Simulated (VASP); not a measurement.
# CdSe (F-43m) in VASP: G0W0 quasiparticle levels with PBEsol

Aim: the G0W0 quasiparticle levels of CdSe with PBEsol.

All numbers are computed with VASP 6.6.1; they aren't measurements. Logs are shortened: lines on timing, memory, paths and dates and some standing lists are left out, and cuts for length are marked.

### 1 The cell of the first run

The structure is cubic, space group F-43m (No. 216). Conventional cell: a = 6.136 Å, b = 6.136 Å, c = 6.136 Å, α = 90.00°, β = 90.00°, γ = 90.00°. Cd (site symmetry -43m) has 4 Se at 2.66 Å within 3.5 Å. Within 3.5 Å of Se (site symmetry -43m) lie 4 Cd at 2.66 Å.

### 2 G0W0 quasiparticle levels, PBEsol

The input, POSCAR:

```
CdSe
1.0
    0.0000000000      3.0677809647      3.0677809647
    3.0677809647      0.0000000000      3.0677809647
    3.0677809647      3.0677809647      0.0000000000
Cd Se
1 1
Direct
    0.0000000000      0.0000000000      0.0000000000
    0.2500000000      0.2500000000      0.2500000000
```

The input, INCAR.step1:

```
PREC     = Accurate       # precision mode
ENCUT    = 500            # plane-wave cutoff, eV
EDIFF    = 1E-8           # SCF threshold, eV
ISMEAR   = 0              # smearing method
SIGMA    = 0.01           # smearing width, eV
LREAL    = F              # projectors in reciprocal space
LASPH    = T              # aspherical terms in the spheres
NELM     = 100            # most SCF steps
ALGO     = Normal         # electronic algorithm
LWAVE    = T              # write WAVECAR
LCHARG   = F              # write CHGCAR
GGA      = PS             # functional
```

The input, INCAR.step2:

```
PREC     = Accurate       # precision mode
ENCUT    = 500            # plane-wave cutoff, eV
EDIFF    = 1E-8           # SCF threshold, eV
ISMEAR   = 0              # smearing method
SIGMA    = 0.01           # smearing width, eV
LREAL    = F              # projectors in reciprocal space
LASPH    = T              # aspherical terms in the spheres
NELM     = 1              # most SCF steps
ALGO     = Exact          # electronic algorithm
LWAVE    = T              # write WAVECAR
LCHARG   = F              # write CHGCAR
GGA      = PS             # functional
NBANDS   = 160            # bands
LOPTICS  = T              # frequency-dependent dielectric function
ISTART   = 1
```

The input, INCAR.step3:

```
PREC     = Accurate       # precision mode
ENCUT    = 500            # plane-wave cutoff, eV
EDIFF    = 1E-8           # SCF threshold, eV
ISMEAR   = 0              # smearing method
SIGMA    = 0.01           # smearing width, eV
LREAL    = F              # projectors in reciprocal space
LASPH    = T              # aspherical terms in the spheres
ALGO     = EVGW0          # electronic algorithm
LWAVE    = F              # write WAVECAR
LCHARG   = F              # write CHGCAR
GGA      = PS             # functional
NELMGW   = 1            
NBANDS   = 160            # bands
ENCUTGW  = 60.0           # cutoff of the response function
NOMEGA   = 48             # frequency points
PRECFOCK = Fast         
ISTART   = 1            
NBANDSGW = 17
```

The input, KPOINTS:

```
regular mesh
0
Gamma
  4 4 4
```

Potentials or basis: VASP PAW PBE potentials, release 64 (Cd_GW, Se_GW).

On the command line:

```sh
$ cat potpaw_PBE.64/Cd_GW/POTCAR potpaw_PBE.64/Se_GW/POTCAR > POTCAR
$ cp INCAR.step1 INCAR
$ mpirun -np 1 vasp_std > vasp.out
$ cp INCAR.step2 INCAR
$ mpirun -np 1 vasp_std > vasp.out
$ cp INCAR.step3 INCAR
$ mpirun -np 1 vasp_std > vasp.out
```

OUTCAR:

```text
PREC = Accurate
   ENCUT = 500
   EDIFF = 1E-8
   ISMEAR = 0
   LREAL = F
   LASPH = T
   GGA = PS
   NELMGW = 1
   ENCUTGW = 60.0
   PRECFOCK = Fast
   ISTART = 1

 ion  position               nearest neighbor table
   1  0.000  0.000  0.000-   2 2.66   2 2.66   2 2.66   2 2.66
   2  0.250  0.250  0.250-   1 2.66   1 2.66   1 2.66   1 2.66

  LATTYP: Found a face centered cubic cell.
 ALAT       =     6.1355619294

  Lattice vectors:

 A1 = (   0.0000000000,   3.0677809647,   3.0677809647)
 A2 = (   3.0677809647,   0.0000000000,   3.0677809647)
 A3 = (   3.0677809647,   3.0677809647,   0.0000000000)

Analysis of symmetry for initial positions (statically):
=====================================================================
 Subroutine PRICEL returns:
 Original cell was already a primitive cell.

 Routine SETGRP: Setting up the symmetry group for a
 face centered cubic supercell.

 Subroutine GETGRP returns: Found 24 space group operations
 (whereof 24 operations were pure point group operations)
 out of a pool of 48 trial point group operations.

The static configuration has the point symmetry T_d .

Analysis of symmetry for dynamics (positions and initial velocities):
=====================================================================
 Subroutine PRICEL returns:
 Original cell was already a primitive cell.

 Routine SETGRP: Setting up the symmetry group for a
 face centered cubic supercell.

 Subroutine GETGRP returns: Found 24 space group operations
 (whereof 24 operations were pure point group operations)
 out of a pool of 48 trial point group operations.

The dynamic configuration has the point symmetry T_d .

 Subroutine INISYM returns: Found 24 space group operations
 (whereof 24 operations are pure point group operations),
 and found     1 'primitive' translations

----------------------------------------------------------------------------------------

                                     Primitive cell

  volume of cell :      57.7435

  direct lattice vectors                    reciprocal lattice vectors
     0.000000000  3.067780965  3.067780965    -0.162984257  0.162984257  0.162984257
     3.067780965  0.000000000  3.067780965     0.162984257 -0.162984257  0.162984257
     3.067780965  3.067780965  0.000000000     0.162984257  0.162984257 -0.162984257

  length of vectors
     4.338497447  4.338497447  4.338497447     0.282297013  0.282297013  0.282297013

  position of ions in fractional coordinates (direct lattice)
     0.000000000  0.000000000  0.000000000
     0.250000000  0.250000000  0.250000000

  ion indices of the primitive-cell ions
   primitive index   ion index
                 1           1
                 2           2

----------------------------------------------------------------------------------------

 KPOINTS: regular mesh

Automatic generation of k-mesh.
 Grid dimensions read from file:
 generate k-points for:    4    4    4

 Generating k-lattice:

  Cartesian coordinates                     Fractional coordinates (reciprocal lattice)
    -0.040746064  0.040746064  0.040746064     0.250000000  0.000000000  0.000000000
     0.040746064 -0.040746064  0.040746064     0.000000000  0.250000000  0.000000000
     0.040746064  0.040746064 -0.040746064     0.000000000  0.000000000  0.250000000

  Length of vectors
     0.070574253  0.070574253  0.070574253

  Shift w.r.t. Gamma in fractional coordinates (k-lattice)
     0.000000000  0.000000000  0.000000000

 Subroutine IBZKPT returns following result:
 ===========================================

 Found      8 irreducible k-points:

 Following reciprocal coordinates:
            Coordinates               Weight
  0.000000  0.000000  0.000000      1.000000
  0.250000  0.000000  0.000000      8.000000
  0.500000  0.000000  0.000000      4.000000
  0.250000  0.250000  0.000000      6.000000
  0.500000  0.250000  0.000000     24.000000
 -0.250000  0.250000  0.000000     12.000000
  0.500000  0.500000  0.000000      3.000000
 -0.250000  0.500000  0.250000      6.000000
   k-points           NKPTS =      8   k-points in BZ     NKDIM =     64   number of bands    NBANDS=    160
   number of dos      NEDOS =    301   number of ions     NIONS =      2
   total plane-waves  NPLWV =  32768
   dimension x,y,z NGX =    32 NGY =   32 NGZ =   32
   dimension x,y,z NGXF=    64 NGYF=   64 NGZF=   64
   ions per type =               1   1
   NGX,Y,Z   is equivalent  to a cutoff of  12.26, 12.26, 12.26 a.u.
   NGXF,Y,Z  is equivalent  to a cutoff of  24.52, 24.52, 24.52 a.u.
 SYSTEM =  unknown system
   PREC   = accura    normal or accurate (medium, high low for compatibility)
   ISTART =      1    job   : 0-new  1-cont  2-samecut
   ICHARG =      0    charge: 1-file 2-atom 10-const
   ISPIN  =      1    spin polarized calculation?
   LNONCOLLINEAR =      F non collinear calculations
   LSORBIT =      F    spin-orbit coupling
   LASPH  =      T    aspherical Exc in radial PAW
   ENCUT  =  500.0 eV  36.75 Ry    6.06 a.u.   7.91  7.91  7.91*2*pi/ulx,y,z
   NELM   =     60;   NELMIN=  2; NELMDL=  0     # of ELM steps
   EDIFF  = 0.1E-07   stopping-criterion for ELM
   LREAL  =      F    real-space projection
   EDIFFG = 0.1E-06   stopping-criterion for IOM
   NSW    =      0    number of steps for IOM
   IBRION =     -1    ionic relax: 0-MD 1-quasi-New 2-CG
   NFREE  =      0    steps in history (QN), initial steepest desc. (CG)
   ISIF   =      0    stress and relaxation
   ISYM   =      3    0-nonsym 1-usesym 2-fastsym
   POTIM  = 0.5000    time-step for ionic-motion
   TEBEG  =    0.0;   TEEND  =   0.0 temperature during run
   PSTRESS=    0.0 pullay stress
   NELECT =      18.0000    total number of electrons
   NUPDOWN=      -1.0000    fix difference up-down
   EMIN   =  10.00;   EMAX   =-10.00  energy-range for DOS
   EFERMI =   0.00;   METHOD = LEGACY
   ISMEAR =     0;   SIGMA  =   0.01  broadening in eV -4-tet -1-fermi 0-gaus
   EFERMI_NEDOS =   21; number of points for ismear=-14 and -15
   IALGO  =     38    algorithm
   IMIX   =      4    mixing-type and parameters
     AMIX     =   0.40;   BMIX     =  1.00
     AMIX_MAG =   1.60;   BMIX_MAG =  1.00
  volume/ion in A,a.u.               =      28.87       194.84
  Fermi-wavevector in a.u.,A,eV,Ry     =   1.110021  2.097636 16.764382  1.232147
  Thomas-Fermi vector in A             =   2.246568
   LORBIT       =      0    0 simple, 1 ext, 2 COOP (PROOUT), +10 PAW based schemes
   GGA     = PS    functional components
   LHFCALC =     T    Hartree Fock is set to
   PRECFOCK=fast      Normal, Fast or Accurate (Low or Medium for compatibility)
   ENCUT4O =  -1.0   cutoff for four orbital integrals eV
   NKREDX  =     1    reduce k-point grid by
   NKREDY  =     1    reduce k-point grid by
   NKREDZ  =     1    reduce k-point grid by
   AEXX    =    1.0000 exact exchange contribution
   HFSCREEN=    0.0000 screening length (either q_TF or 0.3 A-1)
   HFSCREENC=   0.0000 screening length for correlation (either q_TF or 0.3 A-1)
   ENCUTFOCK=  -1.0 apply spherical cutoff to Coloumb kernel
   IVDW    =     0    specifies the selected vdW correction
   LEPSILON=     F    determine dielectric tensor
   LRPA    =     F    only Hartree local field effects (RPA)
   LRPAFORCE           =     F    calculate RPA forces
   ENCUTGW             =  60.0    cutoff for response function in eV
   ENCUTGWSOFT         =  48.0    soft cutoff for Coulomb kernel in GW response function in eV
   ENCUTLF             =  -1.0    cutoff for local field effects
   NELMGW              =     1    number of iterations in solving QP/BSE equation
   NELMHF              =     1    number of iterations in the inner HF iteration
   NKREDLFX            =     1    NKREDLFY  =   1   NKREDLFZ  =   1
 non-spin polarized calculation
 Gauss-broadening in eV      SIGMA  =   0.01
  energy-cutoff  :      500.00
  volume of cell :       57.74
 maximum number of plane-waves:      1476
  NGX = 18; NGY = 18; NGZ = 18
   NGX = 15   NGY = 15   NGZ = 15
 maximum number of plane-waves:        70
 NGX is ok and might be reduce to    14

 QP shifts <psi_nk| G(iteration)W_0 |psi_nk>: iteration 1
 for sc-GW calculations column KS-energies equals QP-energies in previous step
 and V_xc(KS)=  KS-energies - (<T + V_ion + V_H > + <T+V_H+V_ion>^1  + <V_x>^1)

 k-point   1 :       0.0000    0.0000    0.0000
  band No.  KS-energies  QP-energies   sigma(KS)   V_xc(KS)     V^pw_x(r,r')   Z            occupation Imag(sigma)

      1     -10.6938     -10.7188     -12.5017     -12.4610     -19.6524       0.6157       2.0000       1.0985
      2      -6.0765      -7.7037     -17.5729     -15.1818     -22.9001       0.6805       2.0000       0.2871
      3      -6.0765      -7.7037     -17.5729     -15.1818     -22.9001       0.6805       2.0000       0.2871
      4      -6.0765      -7.7037     -17.5729     -15.1818     -22.9001       0.6805       2.0000       0.2871
      5      -5.7256      -7.4528     -17.9989     -15.4774     -23.2037       0.6850       2.0000       0.2201
      6      -5.7256      -7.4528     -17.9989     -15.4774     -23.2037       0.6850       2.0000       0.2201
[... 9 lines left out ...]
     16      12.7726      13.0048      -9.2345      -9.5537      -4.2686       0.7275       0.0000      -0.2625
     17      13.6146      13.5636      -7.1791      -7.1091      -1.9645       0.7290       0.0000      -0.3340

 k-point   2 :       0.2500    0.0000    0.0000
  band No.  KS-energies  QP-energies   sigma(KS)   V_xc(KS)     V^pw_x(r,r')   Z            occupation Imag(sigma)

      1     -10.5155     -10.5708     -12.7584     -12.6706     -19.8076       0.6302       2.0000       1.0882
      2      -6.0251      -7.6620     -17.6399     -15.2357     -22.9590       0.6808       2.0000       0.2824
      3      -6.0251      -7.6620     -17.6399     -15.2357     -22.9590       0.6808       2.0000       0.2824
      4      -5.8758      -7.4797     -17.4455     -15.0965     -22.7130       0.6828       2.0000       0.2909
      5      -5.7237      -7.4524     -17.9983     -15.4783     -23.2080       0.6860       2.0000       0.2213
      6      -5.7237      -7.4524     -17.9983     -15.4783     -23.2080       0.6860       2.0000       0.2213
[... 9 lines left out ...]
     16      11.7141      11.8402      -8.4844      -8.6569      -3.6533       0.7309       0.0000      -0.2324
     17      14.8179      15.0157      -8.1680      -8.4381      -2.5907       0.7323       0.0000      -0.4989

 k-point   3 :       0.5000    0.0000    0.0000
  band No.  KS-energies  QP-energies   sigma(KS)   V_xc(KS)     V^pw_x(r,r')   Z            occupation Imag(sigma)
[... 85 lines left out ...]
      1     -10.2205     -10.3301     -13.2367     -13.0673     -20.1342       0.6471       2.0000       1.0649
      2      -5.8956      -7.5628     -17.5244     -15.0878     -22.7224       0.6842       2.0000       0.2533
      3      -5.8318      -7.5151     -17.9470     -15.4852     -23.2472       0.6838       2.0000       0.2630
      4      -5.8318      -7.5151     -17.9470     -15.4852     -23.2472       0.6838       2.0000       0.2630
      5      -5.6705      -7.4074     -18.0746     -15.5470     -23.2923       0.6872       2.0000       0.2169
      6      -5.3892      -6.9797     -17.6674     -15.3614     -22.8692       0.6897       2.0000       0.2673
[... 9 lines left out ...]
     16      14.8567      15.2623      -8.6132      -9.1560      -3.1514       0.7472       0.0000      -0.5705
     17      14.8926      15.1938      -9.2647      -9.6770      -3.9870       0.7304       0.0000      -0.4283

 k-point   8 :      -0.2500    0.5000    0.2500
  band No.  KS-energies  QP-energies   sigma(KS)   V_xc(KS)     V^pw_x(r,r')   Z            occupation Imag(sigma)

      1     -10.2213     -10.3284     -13.2333     -13.0683     -20.1390       0.6495       2.0000       1.0654
      2      -5.9011      -7.5591     -17.6886     -15.2623     -22.9579       0.6833       2.0000       0.2668
      3      -5.8973      -7.5837     -17.8549     -15.3927     -23.1510       0.6849       2.0000       0.2668
      4      -5.7582      -7.4802     -17.9853     -15.4733     -23.2183       0.6855       2.0000       0.2345
      5      -5.7210      -7.4396     -17.9567     -15.4491     -23.1698       0.6854       2.0000       0.2246
      6      -5.2717      -6.8665     -17.8941     -15.5788     -23.1062       0.6888       2.0000       0.2579
[... 9 lines left out ...]
     16      14.5611      14.9420      -9.1229      -9.6434      -3.7055       0.7318       0.0000      -0.4394
     17      14.7027      15.1168      -9.8932     -10.4612      -4.4469       0.7289       0.0000      -0.5010
```

Run time: 3.5 min. Hardware: 1 thread of Intel Xeon Platinum 8559C (Emerald Rapids), shared host; peak memory 0.63 GiB.

Results:

| Item | Value |
| --- | --- |
| Quasiparticle gap | 1.01 eV |
| Least direct quasiparticle gap | 1.01 eV |
| Band gap of the starting levels on the mesh | 0.41 eV |
| Least direct gap of the starting levels on the mesh | 0.41 eV |

Caveat: the k points lie up to 0.44 Å⁻¹ apart; screening cutoff and mesh are small and nothing is extrapolated, so the quasiparticle values aren't converged.

Follow-up:

The output of the VASP run above holds a warning:

```
Automatic setting of frequency mesh for GW failed. Frequency mesh
properly not suitable for determining QP energies. Consider
increasing number of kpoints.
```

The frequency grid, with NOMEGA = 48 and OMEGAMAX left to VASP, is too coarse for a Kohn–Sham gap of 0.41 eV. The warning speaks of k-points, but it appears when OMEGAMAX/NOMEGA is more than about half the Kohn–Sham gap, and a denser frequency grid ends it on the same k mesh.

So the calculation was run again with these lines in the INCAR, and nothing else changed:

```
NOMEGA = 160
OMEGAMAX = 30
```

The warning no longer appears. A third run, with NOMEGA = 256, tests whether that is enough.

|  | first run | second run | third run |
| --- | --- | --- | --- |
| quasiparticle gap (eV) | 1.01 | 1.00 | 0.98 |

Here the coarse grid did little harm: the three gaps lie within 0.03 eV. That could only be known by checking. The k mesh, the bands and the response cutoff are unchanged, so this says nothing about their convergence.

All runs used VASP 6.6.1, the later ones in a build with local bug fixes that don't change this comparison. The second took 183 s on one core of an Intel Xeon 6975P-C, on a shared host.
